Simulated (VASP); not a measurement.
# LuBeSi4 (P-3m1) in VASP: further runs, part 2 of 2

VASP 6.6.1.

### 4 Relaxation of cell and atoms, PBE

Contents of INCAR:

```
ALGO = Normal
EDIFF = 1E-6
EDIFFG = -0.04
ENCUT = 600
GGA = PE
IBRION = 2
ISIF = 3
ISMEAR = 0
LASPH = T
LCHARG = F
LREAL = F
LWAVE = F
NELM = 80
NSW = 90
PREC = Accurate
SIGMA = 0.1
```

Contents of KPOINTS:

```
k-points
0
Gamma
  6 6 2
```

Contents of POSCAR:

```
LuBeSi4
1.0
    3.0442046900      0.0000000000      0.0000000000
   -1.5221023500      2.6363586000      0.0000000000
    0.0000000000      0.0000000000     11.5148671400
Lu Be Si
1 1 4
Direct
    0.0000000000      0.0000000000      0.0000000000
    0.0000000000      0.0000000000      0.5000000000
    0.6666666700      0.3333333300      0.8719140300
    0.6666666700      0.3333333300      0.3771010000
    0.3333333300      0.6666666700      0.6228990000
    0.3333333300      0.6666666700      0.1280859700
```

Launch:

```sh
> cat potpaw_PBE.64/Lu/POTCAR potpaw_PBE.64/Be/POTCAR potpaw_PBE.64/Si/POTCAR > POTCAR
> mpirun -np 1 vasp_std > vasp.out
```

It took 24 min on 1 thread of AMD EPYC 7R13 (Zen 3), shared host; peak memory 0.24 GiB.

The run converged. Its results:

| Quantity | Value |
| --- | --- |
| Free energy | -28.4771 eV |
| Relaxed volume | 15.84 Å³/atom |
| Relaxed cell | a = 3.059 Å, b = 3.059 Å, c = 11.728 Å, α = 90.00°, β = 90.00°, γ = 120.00° |
| Space group after relaxing (to 0.05 Å) | P-3m1 (No. 164) |
| Energy gained by relaxing | 1273.9 meV/atom |
| Ionic steps | 21 |
| Pressure after relaxing | 0.1 GPa |
| Largest force after relaxing | 0.024 eV/Å |

Forces in eV/Å, atoms in the order of the input:
```
Lu   0.000  0.000  0.000
Be   0.000  0.000  0.000
Si   0.000  0.000 -0.006
Si   0.000  0.000 -0.024
Si   0.000  0.000  0.024
Si   0.000  0.000  0.006
```

Stress tensor (GPa, compression positive):
```
0.13 0.00 0.00
0.00 0.13 0.00
0.00 0.00 0.04
```

The path:
| step | energy change (eV) | largest force (eV/Å) | pressure (GPa) | volume (Å³) |
| --- | --- | --- | --- | --- |
| 1 | 0.0000 | 8.9062 | 32.52 | 92.41 |
| 2 | -4.1010 | 0.5517 | -11.39 | 140.76 |
| 3 | -4.8337 | 1.7322 | -6.41 | 123.11 |
| 4 | -4.8422 | 1.8964 | -5.33 | 121.55 |
| 5 | -4.8417 | 1.9734 | -4.92 | 120.87 |
| 6 | -5.4792 | 2.0382 | -3.86 | 113.30 |
| 7 | -6.7891 | 1.8347 | 4.89 | 92.49 |
| 8 | -6.7204 | 2.2186 | 13.98 | 84.21 |
| 9 | -6.8296 | 1.9822 | 8.21 | 88.89 |
| 10 | -7.1522 | 1.7325 | 7.76 | 88.45 |
| 11 | -7.3053 | 0.9258 | 8.67 | 87.85 |
| 12 | -7.3088 | 1.0926 | 8.41 | 87.94 |
| 13 | -7.4906 | 0.9105 | 3.60 | 91.80 |
| 14 | -7.5601 | 0.7013 | -1.69 | 97.26 |
| 15 | -7.5618 | 0.7277 | -1.06 | 96.50 |
| 16 | -7.5876 | 0.5579 | -0.82 | 96.27 |
| 17 | -7.6195 | 0.3794 | -0.01 | 95.56 |
| 18 | -7.6338 | 0.2741 | -0.02 | 95.37 |
| 19 | -7.6394 | 0.1531 | -0.01 | 95.14 |
| 20 | -7.6422 | 0.0753 | 0.06 | 95.10 |
| 21 | -7.6432 | 0.0241 | 0.10 | 95.06 |

Final structure:
```yaml
crystal:
  lattice:
    - [3.05930, 0.00000, 0.00000]
    - [-1.52965, 2.64944, 0.00000]
    - [0.00000, 0.00000, 11.72786]
  atoms:
    - { symbol: Lu, position: [0.00000, 0.00000, 0.00000] }
    - { symbol: Be, position: [0.00000, 0.00000, 0.50000] }
    - { symbol: Si, position: [0.66667, 0.33333, 0.79697] }
    - { symbol: Si, position: [0.66667, 0.33333, 0.36007] }
    - { symbol: Si, position: [0.33333, 0.66667, 0.63993] }
    - { symbol: Si, position: [0.33333, 0.66667, 0.20303] }
```

Levels at points of the mesh, in eV from the Fermi level:
| k point | band 19 | band 20 | band 21 | band 22 | band 23 | band 24 |
| --- | --- | --- | --- | --- | --- | --- |
| (0.00, 0.00, 0.00) | 2.57 | 2.77 | 2.77 | 4.49 | 4.49 | 4.66 |
| (0.50, 0.00, 0.00) | -3.11 | -1.73 | -1.26 | -0.15 | 0.58 | 0.60 |
| (0.00, 0.00, 0.50) | 2.39 | 2.77 | 2.77 | 4.53 | 4.53 | 4.58 |
| (0.50, 0.00, 0.50) | -3.50 | -2.30 | -1.26 | 0.53 | 0.65 | 1.07 |

Caveat: the k points lie up to 0.40 Å⁻¹ apart in the final cell; the bands computed are all filled at some k points, so no gap is given; spin-orbit coupling is left out, which moves the levels of the heavy elements.

### 5 Single point, PBE

This run uses another cell than the first one, of 16.06 Å³/atom, 1.043 times its volume.

Contents of INCAR:

```
PREC = Accurate
ENCUT = 520
EDIFF = 1E-6
ISMEAR = 0
SIGMA = 0.1
LREAL = F
LASPH = T
NELM = 100
ALGO = Normal
ISIF = 2
LWAVE = F
LCHARG = F
GGA = PE
NBANDS = 30
```

Contents of KPOINTS:

```
regular mesh
0
Gamma
  12 12 4
```

Contents of POSCAR:

```
LuBeSi4
1.0
    3.1148469856      0.0000000000      0.0000000000
   -1.5574234928      2.6975366184      0.0000000000
    0.0000000000      0.0000000000     11.4700067648
Lu Be Si
1 1 4
Direct
    0.0000000000      0.0000000000      0.0000000000
    0.0000000000      0.0000000000      0.5000000000
    0.6666666667      0.3333333333      0.7948479146
    0.6666666667      0.3333333333      0.3616501128
    0.3333333333      0.6666666667      0.6383498872
    0.3333333333      0.6666666667      0.2051520854
```

Launch:

```sh
> cat potpaw_PBE.64/Lu/POTCAR potpaw_PBE.64/Be/POTCAR potpaw_PBE.64/Si/POTCAR > POTCAR
> mpirun -np 1 vasp_std > vasp.out
```

Wall time 6.3 min (1 thread of AMD EPYC 7R13 (Zen 3), shared host); peak memory 0.32 GiB.

The run converged. Its results:

```yaml
Free_energy: -28.2888 eV
Pressure: 0.1 GPa
Largest_force: 0.020 eV/Å
```

Forces on the atoms (eV/Å):
```
Lu   0.000  0.000  0.000
Be   0.000  0.000  0.000
Si   0.000  0.000 -0.020
Si   0.000  0.000 -0.008
Si   0.000  0.000  0.008
Si   0.000  0.000  0.020
```

Levels at points of the mesh, in eV from the Fermi level:
| k point | band 18 | band 19 | band 20 | band 21 | band 22 | band 23 | band 24 | band 25 |
| --- | --- | --- | --- | --- | --- | --- | --- | --- |
| (0.00, 0.00, 0.00) | -1.81 | 2.72 | 2.72 | 3.45 | 4.20 | 4.20 | 4.39 | 4.39 |
| (0.50, 0.00, 0.00) | -3.90 | -2.71 | -1.46 | -0.93 | 0.33 | 0.45 | 0.89 | 0.94 |
| (0.00, 0.00, 0.50) | -0.75 | 2.73 | 2.73 | 3.27 | 4.21 | 4.21 | 4.32 | 4.32 |
| (0.50, 0.00, 0.50) | -3.71 | -3.19 | -1.92 | -0.93 | 0.37 | 1.00 | 1.16 | 1.51 |

Caveat: spin-orbit coupling is left out, which moves the levels of the heavy elements.

### 6 Summary

| task | cell | k mesh | cutoff (eV) | gap on the mesh (eV) | pressure (GPa) | largest force (eV/Å) |
| --- | --- | --- | --- | --- | --- | --- |
| single point | a = 3.044, b = 3.044, c = 11.515 Å, angles 90.0, 90.0, 120.0°, 6 atoms | 6 × 6 × 2 | 520 | none | 32.6 | 8.91 |
| single point | a = 3.056, b = 3.056, c = 11.721 Å, angles 90.0, 90.0, 120.0°, 6 atoms | 6 × 6 × 2 | 520 | none | 0.3 | 0.03 |
| relaxation of cell and atoms | relaxed from a = 3.044, b = 3.044, c = 11.515 Å, angles 90.0, 90.0, 120.0°, 6 atoms | 6 × 6 × 2 | 600 | - | 0.1 | 0.02 |
| single point | a = 3.115, b = 3.115, c = 11.470 Å, angles 90.0, 90.0, 120.0°, 6 atoms | 12 × 12 × 4 | 520 | none | 0.1 | 0.02 |

Alike in all rows: level PBE; potentials or basis VASP PAW PBE potentials, release 64 (Lu, Be, Si); no spin polarisation; smearing gaussian 0.1 eV.

Caveats: some runs use coarse meshes; spin-orbit coupling is left out, which moves the levels of the heavy elements; forces of over 1 eV/Å act on the atoms, so gaps and moduli don't describe the material at rest (some runs); the bands computed are all filled at some k points, so no gap is given (some runs).

Total energies depend on the potentials used, so only differences within one code and one set of settings carry meaning.

Refining the calculation:

There is a warning in the output of one of the VASP runs behind these results (LuBeSi4, PBE, 6×6×2 mesh):

```
Your highest band is occupied at some k-points! Unless you are
performing a calculation for an insulator or semiconductor, without
unoccupied bands, you have included TOO FEW BANDS!! Please increase
the parameter NBANDS in file INCAR to ensure that the highest band
is unoccupied at all k-points. It is always recommended to include
a few unoccupied bands to accelerate the convergence of
molecular-dynamics runs (even for insulators or semiconductors),
since the presence of unoccupied bands improves wavefunction
prediction and helps to suppress 'band-crossings'.
```

With 25 bands the highest one wasn't always empty. A run without an empty band can't tell whether further states should be occupied, and if they should, its results are off.

The run was repeated with this line in the INCAR, and nothing else changed:

```
NBANDS = 35
```

The warning no longer appears.

|  | first run | second run |
| --- | --- | --- |
| energy per atom, σ → 0 (eV) | -4.7452 | -4.7452 |
| relaxed volume per atom (Å³) | 15.84 | 15.85 |
| relaxed length of the first cell vector (Å) | 3.059 | 3.060 |
| relaxed length of the third cell vector (Å) | 11.728 | 11.734 |

Here the values hardly move, which could only be known by checking.

Both runs used VASP 6.6.1, the later one in a build with local bug fixes. The second took 16 min on one core of an Intel Xeon Platinum 8375C, on a shared host.
